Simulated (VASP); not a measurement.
Sn2Pb:

```
Sn Pb
1.0
     3.68152    0.00000    0.00000
    -1.84076    3.18829    0.00000
     0.00000    0.00000    7.82317
Sn Pb
2 1
Direct
  0.00000 0.00000 0.26943
  0.00000 0.00000 0.74386
  0.00000 0.00000 0.00611
```

```yaml
Program: VASP 6.6.1
Task: relaxation of cell and atoms
Functional: PBE
Potentials_or_basis: VASP PAW PBE potentials, release 64 (Sn_d, Pb_d)
Cutoff: 600 eV
k_mesh: 6 × 6 × 3
Occupations: gaussian, width 0.2 eV
Spin: no spin polarisation
```

At the start: pressure 52.8 GPa; volume 30.61 Å³/atom.

Where does the relaxation end?

Over 15 steps the energy falls by 4102.6 meV/atom and the volume is 30.16 Å³/atom (-1.5 %); space group P6/mmm (No. 191, to 0.05 Å).

Step by step:
| step | energy change (eV) | largest force (eV/Å) | pressure (GPa) | volume (Å³) |
| --- | --- | --- | --- | --- |
| 1 | 0.0000 | 22.5318 | 52.78 | 91.83 |
| 2 | 2.1845 | 0.5546 | -30.22 | 226.98 |
| 3 | -10.4980 | 0.3619 | -5.71 | 155.46 |
| 4 | -10.5272 | 0.3451 | -5.72 | 153.84 |
| 5 | -11.3636 | 0.2185 | -6.14 | 122.77 |
| 6 | -11.5836 | 0.1293 | -3.55 | 107.29 |
| 7 | -11.6115 | 0.2959 | -5.01 | 112.78 |
| 8 | -11.6208 | 0.2727 | -4.64 | 111.09 |
| 9 | -12.1612 | 0.2969 | -2.73 | 97.80 |
| 10 | -12.2962 | 0.2818 | 0.37 | 89.77 |
| 11 | -12.2962 | 0.2832 | 0.58 | 89.36 |
| 12 | -12.3042 | 0.1677 | 0.10 | 90.23 |
| 13 | -12.3048 | 0.1311 | -0.06 | 90.54 |
| 14 | -12.3068 | 0.0864 | -0.08 | 90.52 |
| 15 | -12.3078 | 0.0219 | -0.10 | 90.49 |

Final structure:
```
Sn Pb
1.0
     3.28283    0.00000    0.00000
    -1.64141    2.84301    0.00000
     0.00000    0.00000    9.69563
Sn Pb
2 1
Direct
  0.00000 0.00000 0.34396
  0.00000 0.00000 0.66856
  0.00000 0.00000 0.00689
```

Caveat: the relaxation stopped at a loose force limit of 0.08 eV/Å, so its end isn't a converged minimum.

The PBE cell relaxation behind this (3 atoms in its input) took 8 min of wall time on one MPI rank of Intel Xeon Platinum 8259CL (Skylake/Cascade Lake). Command: `mpirun -np 1 vasp_std > vasp.out`. The host was shared, so the time is rough.

Follow-up:

There is a warning in the output of the VASP run above:

```
Your highest band is occupied at some k-points! Unless you are
performing a calculation for an insulator or semiconductor, without
unoccupied bands, you have included TOO FEW BANDS!! Please increase
the parameter NBANDS in file INCAR to ensure that the highest band
is unoccupied at all k-points. It is always recommended to include
a few unoccupied bands to accelerate the convergence of
molecular-dynamics runs (even for insulators or semiconductors),
since the presence of unoccupied bands improves wavefunction
prediction and helps to suppress 'band-crossings'.
```

With 25 bands the highest one wasn't always empty. A run without an empty band can't tell whether further states should be occupied, and if they should, its results are off.

So the calculation was run again with this line in the INCAR, all else as before:

```
NBANDS = 35
```

The warning no longer appears.

|  | first run | second run |
| --- | --- | --- |
| relaxed volume per atom (Å³) | 30.16 | 30.18 |
| relaxed length of the first cell vector (Å) | 3.283 | 3.283 |
| relaxed length of the third cell vector (Å) | 9.696 | 9.699 |

Here the values hardly move, which could only be known by checking.

Both runs used VASP 6.6.1, the later one in a build with local bug fixes. The second took 9.0 min on one core of an Intel Xeon Platinum 8259CL, on a shared host.
